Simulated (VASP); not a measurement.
# Si (I4_1/amd) in VASP: G0W0 quasiparticle levels with PBEsol

Aim: the G0W0 quasiparticle levels of Si with PBEsol.

Everything below comes from runs of VASP 6.6.1. Logs are shortened: lines on timing, memory, paths and dates and some standing lists are left out, and cuts for length are marked.

## 1. The cell of the first run

The structure is tetragonal, space group I4_1/amd (No. 141). The conventional cell has a = 3.881 Å, b = 3.881 Å, c = 5.390 Å, α = 90.00°, β = 90.00°, γ = 90.00°. Within 3.1 Å of Si (site symmetry -4m2) lie 4 Si at 2.36 Å.

## 2. G0W0 quasiparticle levels, PBEsol

File POSCAR:

```
Si
1.0
    0.0000000000      2.7439987348      2.6951656512
    2.7439987348      0.0000000000      2.6951656512
    2.7439987348      2.7439987348      0.0000000000
Si
2
Direct
    0.0000000000      0.0000000000      0.0000000000
    0.2500000000      0.2500000000      0.2500000000
```

File INCAR.step1:

```
SYSTEM = Si
  ALGO = Normal
  EDIFF = 1E-8
  ENCUT = 500
  GGA = PS
  ISMEAR = 0
  LASPH = .True.
  LCHARG = .False.
  LREAL = .False.
  LWAVE = .True.
  NELM = 80
  PREC = Accurate
  SIGMA = 0.01
```

File INCAR.step2:

```
SYSTEM = Si
  ALGO = Exact
  EDIFF = 1E-8
  ENCUT = 500
  GGA = PS
  ISMEAR = 0
  ISTART = 1
  LASPH = .True.
  LCHARG = .False.
  LOPTICS = .True.
  LREAL = .False.
  LWAVE = .True.
  NBANDS = 226
  NELM = 1
  PREC = Accurate
  SIGMA = 0.01
```

File INCAR.step3:

```
SYSTEM = Si
  ALGO = EVGW0
  EDIFF = 1E-8
  ENCUT = 500
  ENCUTGW = 180.0
  GGA = PS
  ISMEAR = 0
  ISTART = 1
  LASPH = .True.
  LCHARG = .False.
  LREAL = .False.
  LWAVE = .False.
  NBANDS = 226
  NBANDSGW = 12
  NELMGW = 1
  NOMEGA = 96
  OMEGAMAX = 20
  PREC = Accurate
  PRECFOCK = Fast
  SIGMA = 0.01
```

File KPOINTS:

```
k-points
0
Gamma
  4 4 4
  0 0 0
```

Potentials or basis: VASP PAW PBE potentials, release 64 (Si_GW).

On the command line:

```bash
$ cat potpaw_PBE.64/Si_GW/POTCAR > POTCAR
$ cp INCAR.step1 INCAR
$ mpirun -np 1 vasp_std > vasp.out
$ cp INCAR.step2 INCAR
$ mpirun -np 1 vasp_std > vasp.out
$ cp INCAR.step3 INCAR
$ mpirun -np 1 vasp_std > vasp.out
```

OUTCAR:

```text
SYSTEM = Si
   EDIFF = 1E-8
   ENCUT = 500
   ENCUTGW = 180.0
   GGA = PS
   ISMEAR = 0
   ISTART = 1
   LASPH = .True.
   LREAL = .False.
   NELMGW = 1
   PREC = Accurate
   PRECFOCK = Fast

 ion  position               nearest neighbor table
   1  0.000  0.000  0.000-   2 2.36   2 2.36   2 2.36   2 2.36
   2  0.250  0.250  0.250-   1 2.36   1 2.36   1 2.36   1 2.36

  LATTYP: Found a body centered tetragonal cell.
 ALAT       =     3.8806002259
 C/A-ratio  =     1.3890457632

  Lattice vectors:

 A1 = (   0.0000000000,  -2.7439987348,  -2.6951656512)
 A2 = (   0.0000000000,   2.7439987348,  -2.6951656512)
 A3 = (   2.7439987348,   0.0000000000,   2.6951656512)

Analysis of symmetry for initial positions (statically):
=====================================================================
 Subroutine PRICEL returns:
 Original cell was already a primitive cell.

 Routine SETGRP: Setting up the symmetry group for a
 body centered tetragonal supercell.

 Subroutine GETGRP returns: Found 16 space group operations
 (whereof  8 operations were pure point group operations)
 out of a pool of 16 trial point group operations.

The static configuration has the point symmetry D_2d.
 The point group associated with its full space group is D_4h.

Analysis of symmetry for dynamics (positions and initial velocities):
=====================================================================
 Subroutine PRICEL returns:
 Original cell was already a primitive cell.

 Routine SETGRP: Setting up the symmetry group for a
 body centered tetragonal supercell.

 Subroutine GETGRP returns: Found 16 space group operations
 (whereof  8 operations were pure point group operations)
 out of a pool of 16 trial point group operations.

The dynamic configuration has the point symmetry D_2d.
 The point group associated with its full space group is D_4h.

 Subroutine INISYM returns: Found 16 space group operations
 (whereof  8 operations are pure point group operations),
 and found     1 'primitive' translations

[... 81 lines left out ...]
   NELM   =     60;   NELMIN=  2; NELMDL=  0     # of ELM steps
   EDIFF  = 0.1E-07   stopping-criterion for ELM
   LREAL  =      F    real-space projection
   EDIFFG = 0.1E-06   stopping-criterion for IOM
   NSW    =      0    number of steps for IOM
   IBRION =     -1    ionic relax: 0-MD 1-quasi-New 2-CG
   NFREE  =      0    steps in history (QN), initial steepest desc. (CG)
   ISIF   =      0    stress and relaxation
   ISYM   =      3    0-nonsym 1-usesym 2-fastsym
   POTIM  = 0.5000    time-step for ionic-motion
   TEBEG  =    0.0;   TEEND  =   0.0 temperature during run
   PSTRESS=    0.0 pullay stress
   NELECT =       8.0000    total number of electrons
   NUPDOWN=      -1.0000    fix difference up-down
   EMIN   =  10.00;   EMAX   =-10.00  energy-range for DOS
   EFERMI =   0.00;   METHOD = LEGACY
   ISMEAR =     0;   SIGMA  =   0.01  broadening in eV -4-tet -1-fermi 0-gaus
   EFERMI_NEDOS =   21; number of points for ismear=-14 and -15
   IALGO  =     38    algorithm
   IMIX   =      4    mixing-type and parameters
     AMIX     =   0.40;   BMIX     =  1.00
     AMIX_MAG =   1.60;   BMIX_MAG =  1.00
  volume/ion in A,a.u.               =      20.29       136.95
  Fermi-wavevector in a.u.,A,eV,Ry     =   0.952746  1.800429 12.350344  0.907725
  Thomas-Fermi vector in A             =   2.081337
   LORBIT       =      0    0 simple, 1 ext, 2 COOP (PROOUT), +10 PAW based schemes
   GGA     = PS    functional components
   LHFCALC =     T    Hartree Fock is set to
   PRECFOCK=fast      Normal, Fast or Accurate (Low or Medium for compatibility)
   ENCUT4O =  -1.0   cutoff for four orbital integrals eV
   NKREDX  =     1    reduce k-point grid by
   NKREDY  =     1    reduce k-point grid by
   NKREDZ  =     1    reduce k-point grid by
   AEXX    =    1.0000 exact exchange contribution
   HFSCREEN=    0.0000 screening length (either q_TF or 0.3 A-1)
   HFSCREENC=   0.0000 screening length for correlation (either q_TF or 0.3 A-1)
   ENCUTFOCK=  -1.0 apply spherical cutoff to Coloumb kernel
   IVDW    =     0    specifies the selected vdW correction
   LEPSILON=     F    determine dielectric tensor
   LRPA    =     F    only Hartree local field effects (RPA)
   LRPAFORCE           =     F    calculate RPA forces
   ENCUTGW             = 180.0    cutoff for response function in eV
   ENCUTGWSOFT         = 144.0    soft cutoff for Coulomb kernel in GW response function in eV
   ENCUTLF             =  -1.0    cutoff for local field effects
   NELMGW              =     1    number of iterations in solving QP/BSE equation
   NELMHF              =     1    number of iterations in the inner HF iteration
   NKREDLFX            =     1    NKREDLFY  =   1   NKREDLFZ  =   1
 non-spin polarized calculation
 Gauss-broadening in eV      SIGMA  =   0.01
  energy-cutoff  :      500.00
  volume of cell :       40.59
 maximum number of plane-waves:      1044
  NGX = 16; NGY = 16; NGZ = 16
   NGX = 13   NGY = 13   NGZ = 15
 maximum number of plane-waves:       233

 QP shifts <psi_nk| G(iteration)W_0 |psi_nk>: iteration 1
 for sc-GW calculations column KS-energies equals QP-energies in previous step
 and V_xc(KS)=  KS-energies - (<T + V_ion + V_H > + <T+V_H+V_ion>^1  + <V_x>^1)

 k-point   1 :       0.0000    0.0000    0.0000
  band No.  KS-energies  QP-energies   sigma(KS)   V_xc(KS)     V^pw_x(r,r')   Z            occupation Imag(sigma)

      1      -6.5718      -7.0341     -11.1054     -10.4430     -17.4111       0.6978       2.0000       1.1388
      2       5.2955       4.7156     -12.1345     -11.3730     -12.9597       0.7614       2.0000       0.0156
      3       5.2955       4.7156     -12.1345     -11.3730     -12.9597       0.7614       2.0000       0.0156
      4       5.4178       4.8397     -12.1030     -11.3425     -12.9005       0.7602       2.0000       0.0139
      5       7.7894       7.8918      -9.9947     -10.1299      -5.5734       0.7579       0.0000      -0.0746
      6       7.8539       7.9553      -9.9872     -10.1209      -5.5527       0.7583       0.0000      -0.0748
      7       7.8539       7.9553      -9.9872     -10.1209      -5.5527       0.7583       0.0000      -0.0748
      8       8.4953       8.6844     -10.8104     -11.0645      -5.8672       0.7441       0.0000      -0.0934
      9      12.8345      12.9807      -9.8127     -10.0051      -4.1964       0.7598       0.0000      -0.2056
     10      12.9770      12.9001      -8.1022      -8.0036      -2.6132       0.7792       0.0000      -0.2791
     11      13.1534      13.2961      -9.8304     -10.0205      -4.1360       0.7507       0.0000      -0.2253
     12      16.1916      16.0705      -8.6151      -8.4558      -2.2425       0.7603       0.0000      -0.5557
[... 180 lines left out ...]
      1      -2.3155      -2.8035     -11.6672     -10.9566     -16.0117       0.6867       2.0000       0.4482
      2      -2.3155      -2.8035     -11.6672     -10.9566     -16.0117       0.6867       2.0000       0.4482
      3       1.4641       0.9161     -10.7623     -10.0126     -12.8251       0.7309       2.0000       0.0718
      4       1.4641       0.9161     -10.7623     -10.0126     -12.8251       0.7309       2.0000       0.0718
      5       9.6359       9.6408      -9.6823      -9.6888      -4.8781       0.7556       0.0000      -0.1056
      6       9.6359       9.6408      -9.6823      -9.6888      -4.8781       0.7556       0.0000      -0.1056
      7      10.3816      10.4966     -10.0270     -10.1827      -4.6589       0.7382       0.0000      -0.1511
      8      10.3816      10.4966     -10.0270     -10.1827      -4.6589       0.7382       0.0000      -0.1511
      9      15.5537      15.6001     -10.6520     -10.7160      -3.8954       0.7259       0.0000      -0.5172
     10      15.5537      15.6001     -10.6520     -10.7160      -3.8954       0.7259       0.0000      -0.5172
     11      17.9713      18.0351     -10.3515     -10.4387      -3.3864       0.7316       0.0000      -0.6991
     12      17.9713      18.0351     -10.3515     -10.4387      -3.3864       0.7316       0.0000      -0.6991
```

OUTCAR.step2:

```text
SYSTEM = Si
   EDIFF = 1E-8
   ENCUT = 500
   GGA = PS
[... 792 lines left out ...]
  --------------------------------------------------------------------------------------------------------------
     0.00000    26.95773    26.95773    26.37500     0.00000     0.00000    -0.00000
     2.19417    63.70015    63.70015    62.04502     0.00000     0.00000    -0.00000
     4.38833   -27.90499   -27.90499   -31.74767    -0.00000     0.00000     0.00000
     6.58250    -6.21294    -6.21294    -6.43217    -0.00000    -0.00000     0.00000
     8.77667    -3.64094    -3.64094    -3.47424     0.00000     0.00000     0.00000
    10.97084    -2.57746    -2.57746    -2.39370     0.00000    -0.00000     0.00000
[... 92 lines left out ...]
   215.02841     0.99229     0.99229     0.99227    -0.00000    -0.00000     0.00000
   217.22258     0.99245     0.99245     0.99243    -0.00000    -0.00000     0.00000
```

It took 4 min on 1 thread of AMD EPYC 9R45 (Zen 5), shared host; peak memory 0.55 GiB.

What came out:

```
Quasiparticle gap                                   : 1.03 eV
Least direct quasiparticle gap                      : 3.05 eV
Band gap of the starting levels on the mesh         : 0.42 eV
Least direct gap of the starting levels on the mesh : 2.37 eV
```

Caveat: the k points lie up to 0.50 Å⁻¹ apart; screening cutoff and mesh are small and nothing is extrapolated, so the quasiparticle values aren't converged.

A second look at the settings:

There is a warning in the output of the VASP run above:

```
Automatic setting of frequency mesh for GW failed. Frequency mesh
properly not suitable for determining QP energies. Consider
increasing number of kpoints.
```

The frequency grid, with NOMEGA = 96 and OMEGAMAX = 20, is too coarse for a Kohn–Sham gap of 0.42 eV. The warning speaks of k-points, but it appears when OMEGAMAX/NOMEGA is more than about half the Kohn–Sham gap, and a denser frequency grid ends it on the same k mesh.

So the calculation was run again with this line in the INCAR, and nothing else changed:

```
NOMEGA = 192
```

The warning no longer appears. A third run, with NOMEGA = 288, tests whether that is enough.

|  | first run | second run | third run |
| --- | --- | --- | --- |
| quasiparticle gap (eV) | 1.03 | 1.02 | 1.02 |
| least direct quasiparticle gap (eV) | 3.05 | 3.04 | 3.04 |

Here the coarse grid did little harm: the three values of the gap lie within 0.01 eV, and those of the direct gap within 0.01 eV. That could only be known by checking. The k mesh, the bands and the response cutoff are unchanged, so this says nothing about their convergence.

All runs used VASP 6.6.1, the later ones in a build with local bug fixes that don't change this comparison. The second took 241 s on one core of an Intel Xeon 6975P-C, on a shared host.
